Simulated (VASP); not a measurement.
# SnO2 (Fm-3m) in VASP: G0W0 quasiparticle levels with PBE

Aim: the G0W0 quasiparticle levels of SnO2 with PBE.

Everything below comes from runs of VASP 6.6.1. Logs are shortened: lines on timing, memory, paths and dates and some standing lists are left out, and cuts for length are marked.

**1. The cell of the first run**

Symmetry: Fm-3m, No. 225, cubic system. Conventional cell: a = 5.067 Å, b = 5.067 Å, c = 5.067 Å, α = 90.00°, β = 90.00°, γ = 90.00°. Within 2.9 Å of Sn (site symmetry m-3m) lie 8 O at 2.19 Å. Within 2.9 Å of O (site symmetry -43m) lie 4 Sn at 2.19 Å and 6 O at 2.53 Å.

**2. G0W0 quasiparticle levels, PBE**

Input file POSCAR:

```
SnO2
1.0
    0.0000000000      2.5334669705      2.5334669705
    2.5334669705      0.0000000000      2.5334669705
    2.5334669705      2.5334669705      0.0000000000
Sn O
1 2
Direct
    0.0000000000      0.0000000000      0.0000000000
    0.2500000000      0.2500000000      0.2500000000
    0.7500000000      0.7500000000      0.7500000000
```

Input file INCAR.step1:

```
  PREC = Accurate
  ENCUT = 500
  EDIFF = 1E-8
  ISMEAR = 0
  SIGMA = 0.01
  LREAL = False
  LASPH = True
  NELM = 100
  ALGO = Normal
  LWAVE = True
  LCHARG = False
  GGA = PE
```

Input file INCAR.step2:

```
  PREC = Accurate
  ENCUT = 500
  EDIFF = 1E-8
  ISMEAR = 0
  SIGMA = 0.01
  LREAL = False
  LASPH = True
  NELM = 1
  ALGO = Exact
  LWAVE = True
  LCHARG = False
  GGA = PE
  NBANDS = 359
  LOPTICS = True
  ISTART = 1
```

Input file INCAR.step3:

```
  PREC = Accurate
  ENCUT = 500
  EDIFF = 1E-8
  ISMEAR = 0
  SIGMA = 0.01
  LREAL = False
  LASPH = True
  ALGO = EVGW0
  LWAVE = False
  LCHARG = False
  GGA = PE
  NELMGW = 1
  NBANDS = 359
  ENCUTGW = 200
  NOMEGA = 96
  PRECFOCK = Fast
  ISTART = 1
  NBANDSGW = 21
  OMEGAMAX = 20
```

Input file KPOINTS:

```
Automatic mesh
0
Gamma
  6 6 6
```

Potentials or basis: VASP PAW PBE potentials, release 64 (Sn_d_GW, O_GW).

Command:

```bash
$ cat potpaw_PBE.64/Sn_d_GW/POTCAR potpaw_PBE.64/O_GW/POTCAR > POTCAR
$ cp INCAR.step1 INCAR
$ mpirun -np 1 vasp_std > vasp.out
$ cp INCAR.step2 INCAR
$ mpirun -np 1 vasp_std > vasp.out
$ cp INCAR.step3 INCAR
$ mpirun -np 1 vasp_std > vasp.out
```

OUTCAR:

```text
PREC = Accurate
   ENCUT = 500
   EDIFF = 1E-8
   ISMEAR = 0
   LREAL = False
   LASPH = True
   GGA = PE
   NELMGW = 1
   ENCUTGW = 200
   PRECFOCK = Fast
   ISTART = 1

 ion  position               nearest neighbor table
   1  0.000  0.000  0.000-   3 2.19   3 2.19   3 2.19   2 2.19   3 2.19   2 2.19   2 2.19   2 2.19

   2  0.250  0.250  0.250-   1 2.19   1 2.19   1 2.19   1 2.19
   3  0.750  0.750  0.750-   1 2.19   1 2.19   1 2.19   1 2.19

  LATTYP: Found a face centered cubic cell.
 ALAT       =     5.0669339410

  Lattice vectors:

 A1 = (   0.0000000000,   2.5334669705,   2.5334669705)
 A2 = (   2.5334669705,   0.0000000000,   2.5334669705)
 A3 = (   2.5334669705,   2.5334669705,   0.0000000000)

Analysis of symmetry for initial positions (statically):
=====================================================================
 Subroutine PRICEL returns:
 Original cell was already a primitive cell.

 Routine SETGRP: Setting up the symmetry group for a
 face centered cubic supercell.

 Subroutine GETGRP returns: Found 48 space group operations
 (whereof 48 operations were pure point group operations)
 out of a pool of 48 trial point group operations.

The static configuration has the point symmetry O_h .

Analysis of symmetry for dynamics (positions and initial velocities):
=====================================================================
 Subroutine PRICEL returns:
 Original cell was already a primitive cell.

 Routine SETGRP: Setting up the symmetry group for a
 face centered cubic supercell.

 Subroutine GETGRP returns: Found 48 space group operations
 (whereof 48 operations were pure point group operations)
 out of a pool of 48 trial point group operations.

The dynamic configuration has the point symmetry O_h .

 Subroutine INISYM returns: Found 48 space group operations
 (whereof 48 operations are pure point group operations),
 and found     1 'primitive' translations

----------------------------------------------------------------------------------------

                                     Primitive cell

  volume of cell :      32.5219

  direct lattice vectors                    reciprocal lattice vectors
     0.000000000  2.533466971  2.533466971    -0.197358010  0.197358010  0.197358010
     2.533466971  0.000000000  2.533466971     0.197358010 -0.197358010  0.197358010
     2.533466971  2.533466971  0.000000000     0.197358010  0.197358010 -0.197358010

  length of vectors
     3.582863350  3.582863350  3.582863350     0.341834101  0.341834101  0.341834101

  position of ions in fractional coordinates (direct lattice)
     0.000000000  0.000000000  0.000000000
     0.250000000  0.250000000  0.250000000
     0.750000000  0.750000000  0.750000000

  ion indices of the primitive-cell ions
   primitive index   ion index
                 1           1
                 2           2
                 3           3

----------------------------------------------------------------------------------------

 KPOINTS: Automatic mesh

Automatic generation of k-mesh.
 Grid dimensions read from file:
 generate k-points for:    6    6    6

 Generating k-lattice:

  Cartesian coordinates                     Fractional coordinates (reciprocal lattice)
    -0.032893002  0.032893002  0.032893002     0.166666667  0.000000000  0.000000000
     0.032893002 -0.032893002  0.032893002     0.000000000  0.166666667  0.000000000
     0.032893002  0.032893002 -0.032893002     0.000000000  0.000000000  0.166666667

  Length of vectors
     0.056972350  0.056972350  0.056972350

  Shift w.r.t. Gamma in fractional coordinates (k-lattice)
     0.000000000  0.000000000  0.000000000

 Subroutine IBZKPT returns following result:
 ===========================================

 Found     16 irreducible k-points:

 Following reciprocal coordinates:
            Coordinates               Weight
  0.000000  0.000000  0.000000      1.000000
  0.166667  0.000000  0.000000      8.000000
  0.333333  0.000000  0.000000      8.000000
  0.500000  0.000000  0.000000      4.000000
  0.166667  0.166667  0.000000      6.000000
  0.333333  0.166667  0.000000     24.000000
[... 8 lines left out ...]
 -0.333333  0.333333  0.166667     24.000000
 -0.333333  0.500000  0.166667     12.000000
   k-points           NKPTS =     16   k-points in BZ     NKDIM =    216   number of bands    NBANDS=    359
   number of dos      NEDOS =    301   number of ions     NIONS =      3
   total plane-waves  NPLWV =  21952
   dimension x,y,z NGX =    28 NGY =   28 NGZ =   28
   dimension x,y,z NGXF=    56 NGYF=   56 NGZF=   56
   ions per type =               1   2
   NGX,Y,Z   is equivalent  to a cutoff of  12.99, 12.99, 12.99 a.u.
   NGXF,Y,Z  is equivalent  to a cutoff of  25.98, 25.98, 25.98 a.u.
 SYSTEM =  unknown system
   PREC   = accura    normal or accurate (medium, high low for compatibility)
   ISTART =      1    job   : 0-new  1-cont  2-samecut
   ICHARG =      0    charge: 1-file 2-atom 10-const
   ISPIN  =      1    spin polarized calculation?
   LNONCOLLINEAR =      F non collinear calculations
   LSORBIT =      F    spin-orbit coupling
   LASPH  =      T    aspherical Exc in radial PAW
   ENCUT  =  500.0 eV  36.75 Ry    6.06 a.u.   6.53  6.53  6.53*2*pi/ulx,y,z
   NELM   =     60;   NELMIN=  2; NELMDL=  0     # of ELM steps
   EDIFF  = 0.1E-07   stopping-criterion for ELM
   LREAL  =      F    real-space projection
   EDIFFG = 0.1E-06   stopping-criterion for IOM
   NSW    =      0    number of steps for IOM
   IBRION =     -1    ionic relax: 0-MD 1-quasi-New 2-CG
   NFREE  =      0    steps in history (QN), initial steepest desc. (CG)
   ISIF   =      0    stress and relaxation
   ISYM   =      3    0-nonsym 1-usesym 2-fastsym
   POTIM  = 0.5000    time-step for ionic-motion
   TEBEG  =    0.0;   TEEND  =   0.0 temperature during run
   PSTRESS=    0.0 pullay stress
   NELECT =      26.0000    total number of electrons
   NUPDOWN=      -1.0000    fix difference up-down
   EMIN   =  10.00;   EMAX   =-10.00  energy-range for DOS
   EFERMI =   0.00;   METHOD = LEGACY
   ISMEAR =     0;   SIGMA  =   0.01  broadening in eV -4-tet -1-fermi 0-gaus
   EFERMI_NEDOS =   21; number of points for ismear=-14 and -15
   IALGO  =     38    algorithm
   IMIX   =      4    mixing-type and parameters
     AMIX     =   0.40;   BMIX     =  1.00
     AMIX_MAG =   1.60;   BMIX_MAG =  1.00
  volume/ion in A,a.u.               =      10.84        73.16
  Fermi-wavevector in a.u.,A,eV,Ry     =   1.519407  2.871262 31.410365  2.308597
  Thomas-Fermi vector in A             =   2.628397
   LORBIT       =      0    0 simple, 1 ext, 2 COOP (PROOUT), +10 PAW based schemes
   GGA     = PE    functional components
   LHFCALC =     T    Hartree Fock is set to
   PRECFOCK=fast      Normal, Fast or Accurate (Low or Medium for compatibility)
   ENCUT4O =  -1.0   cutoff for four orbital integrals eV
   NKREDX  =     1    reduce k-point grid by
   NKREDY  =     1    reduce k-point grid by
   NKREDZ  =     1    reduce k-point grid by
   AEXX    =    1.0000 exact exchange contribution
   HFSCREEN=    0.0000 screening length (either q_TF or 0.3 A-1)
   HFSCREENC=   0.0000 screening length for correlation (either q_TF or 0.3 A-1)
   ENCUTFOCK=  -1.0 apply spherical cutoff to Coloumb kernel
   IVDW    =     0    specifies the selected vdW correction
   LEPSILON=     F    determine dielectric tensor
   LRPA    =     F    only Hartree local field effects (RPA)
   LRPAFORCE           =     F    calculate RPA forces
   ENCUTGW             = 200.0    cutoff for response function in eV
   ENCUTGWSOFT         = 160.0    soft cutoff for Coulomb kernel in GW response function in eV
   ENCUTLF             =  -1.0    cutoff for local field effects
   NELMGW              =     1    number of iterations in solving QP/BSE equation
   NELMHF              =     1    number of iterations in the inner HF iteration
   NKREDLFX            =     1    NKREDLFY  =   1   NKREDLFZ  =   1
 non-spin polarized calculation
 Gauss-broadening in eV      SIGMA  =   0.01
  energy-cutoff  :      500.00
  volume of cell :       32.52
 maximum number of plane-waves:       869
 NGX is ok and might be reduce to    28
  NGX = 16; NGY = 16; NGZ = 16
   NGX = 13   NGY = 13   NGZ = 13
 maximum number of plane-waves:       222

 QP shifts <psi_nk| G(iteration)W_0 |psi_nk>: iteration 1
 for sc-GW calculations column KS-energies equals QP-energies in previous step
 and V_xc(KS)=  KS-energies - (<T + V_ion + V_H > + <T+V_H+V_ion>^1  + <V_x>^1)

 k-point   1 :       0.0000    0.0000    0.0000
  band No.  KS-energies  QP-energies   sigma(KS)   V_xc(KS)     V^pw_x(r,r')   Z            occupation Imag(sigma)

      1     -14.5305     -17.8089     -21.7536     -17.4344     -27.2752       0.7590       2.0000       0.3639
      2     -14.5305     -17.8089     -21.7536     -17.4344     -27.2752       0.7590       2.0000       0.3639
      3     -14.5305     -17.8089     -21.7536     -17.4344     -27.2752       0.7590       2.0000       0.3639
      4     -14.3756     -17.5910     -21.7043     -17.4575     -27.0288       0.7571       2.0000       0.2321
      5     -14.3756     -17.5910     -21.7043     -17.4575     -27.0288       0.7571       2.0000       0.2321
      6     -13.6710     -14.5538     -19.1640     -17.6418     -29.3997       0.5799       2.0000       1.2922
[... 13 lines left out ...]
     20      21.3747      21.8518     -10.4947     -11.0903      -4.9905       0.8011       0.0000      -0.1400
     21      28.3415      29.2488     -11.4663     -12.6192      -4.6580       0.7869       0.0000      -0.7430

 k-point   2 :       0.1667    0.0000    0.0000
  band No.  KS-energies  QP-energies   sigma(KS)   V_xc(KS)     V^pw_x(r,r')   Z            occupation Imag(sigma)

      1     -14.6501     -17.7569     -21.6192     -17.4631     -27.4579       0.7475       2.0000       0.4108
      2     -14.5099     -17.7910     -21.7665     -17.4463     -27.2766       0.7595       2.0000       0.3566
      3     -14.5099     -17.7910     -21.7665     -17.4463     -27.2766       0.7595       2.0000       0.3566
      4     -14.3753     -17.5927     -21.7070     -17.4576     -27.0343       0.7571       2.0000       0.2352
      5     -14.3753     -17.5927     -21.7070     -17.4576     -27.0343       0.7571       2.0000       0.2352
      6     -13.3676     -14.3396     -19.4639     -17.8096     -29.4856       0.5876       2.0000       1.2255
[... 13 lines left out ...]
     20      21.4560      21.9776     -10.9452     -11.6024      -5.3267       0.7937       0.0000      -0.1818
     21      27.0822      27.8413     -10.8525     -11.7706      -4.3609       0.8268       0.0000      -0.6948
[... 308 lines left out ...]
      5     -14.3524     -17.5941     -21.7651     -17.4929     -27.1254       0.7588       2.0000       0.2581
      6     -10.9208     -12.4050     -21.6479     -19.4337     -30.6242       0.6703       2.0000       0.9990
[... 13 lines left out ...]
     20      25.1039      25.9456     -11.5135     -12.5837      -5.5050       0.7865       0.0000      -0.2757
     21      25.2062      26.0456     -11.6002     -12.6666      -5.5439       0.7871       0.0000      -0.3034

 k-point  16 :      -0.3333    0.5000    0.1667
  band No.  KS-energies  QP-energies   sigma(KS)   V_xc(KS)     V^pw_x(r,r')   Z            occupation Imag(sigma)

      1     -14.9849     -17.7909     -21.3782     -17.5259     -27.8281       0.7284       2.0000       0.5031
      2     -14.6238     -17.6288     -21.6090     -17.5540     -27.6144       0.7411       2.0000       0.4144
      3     -14.4317     -17.6499     -21.6400     -17.3929     -26.9851       0.7577       2.0000       0.2572
      4     -14.3577     -17.6441     -21.8737     -17.5488     -27.3308       0.7599       2.0000       0.3108
      5     -14.3488     -17.5753     -21.7270     -17.4756     -27.0547       0.7589       2.0000       0.2413
      6     -11.2930     -12.7175     -21.4347     -19.2748     -30.5837       0.6595       2.0000       1.0196
[... 13 lines left out ...]
     20      24.1232      24.9388     -11.0108     -12.0345      -5.2582       0.7968       0.0000      -0.1864
     21      24.7408      25.5415     -12.0094     -13.0343      -5.9204       0.7813       0.0000      -0.3370
```

Run time: 61 min. Hardware: 1 thread of Intel Xeon Platinum 8488C (Sapphire Rapids), shared host; peak memory 1.8 GiB.

What came out:

```yaml
Quasiparticle_gap: 1.21 eV
Least_direct_quasiparticle_gap: 2.66 eV
Band_gap_of_the_starting_levels_on_the_mesh: 0.30 eV
Least_direct_gap_of_the_starting_levels_on_the_mesh: 1.68 eV
```

Caveat: screening cutoff and mesh are small and nothing is extrapolated, so the quasiparticle values aren't converged; the structure was generated, so it needn't be the stable form of SnO2; spin-orbit coupling is left out, which moves the levels of the heavy elements.

Follow-up:

There is a warning in the output of the VASP run above:

```
Automatic setting of frequency mesh for GW failed. Frequency mesh
properly not suitable for determining QP energies. Consider
increasing number of kpoints.
```

The frequency grid, with NOMEGA = 96 and OMEGAMAX = 20, is too coarse for a Kohn–Sham gap of 0.30 eV. The warning speaks of k-points, but it appears when OMEGAMAX/NOMEGA is more than about half the Kohn–Sham gap, and a denser frequency grid ends it on the same k mesh.

The run was repeated with this line in the INCAR, and nothing else changed:

```
NOMEGA = 192
```

The warning no longer appears. A third run, with NOMEGA = 288, tests whether that is enough.

|  | first run | second run | third run |
| --- | --- | --- | --- |
| quasiparticle gap (eV) | 1.21 | 1.19 | 1.19 |
| least direct quasiparticle gap (eV) | 2.66 | 2.64 | 2.64 |

Here the coarse grid did little harm: the three values of the gap lie within 0.02 eV, and those of the direct gap within 0.02 eV. That could only be known by checking. The k mesh, the bands and the response cutoff are unchanged, so this says nothing about their convergence.

All runs used VASP 6.6.1, the later ones in a build with local bug fixes that don't change this comparison. The second took 58 min on one core of an Intel Xeon 6975P-C, on a shared host.
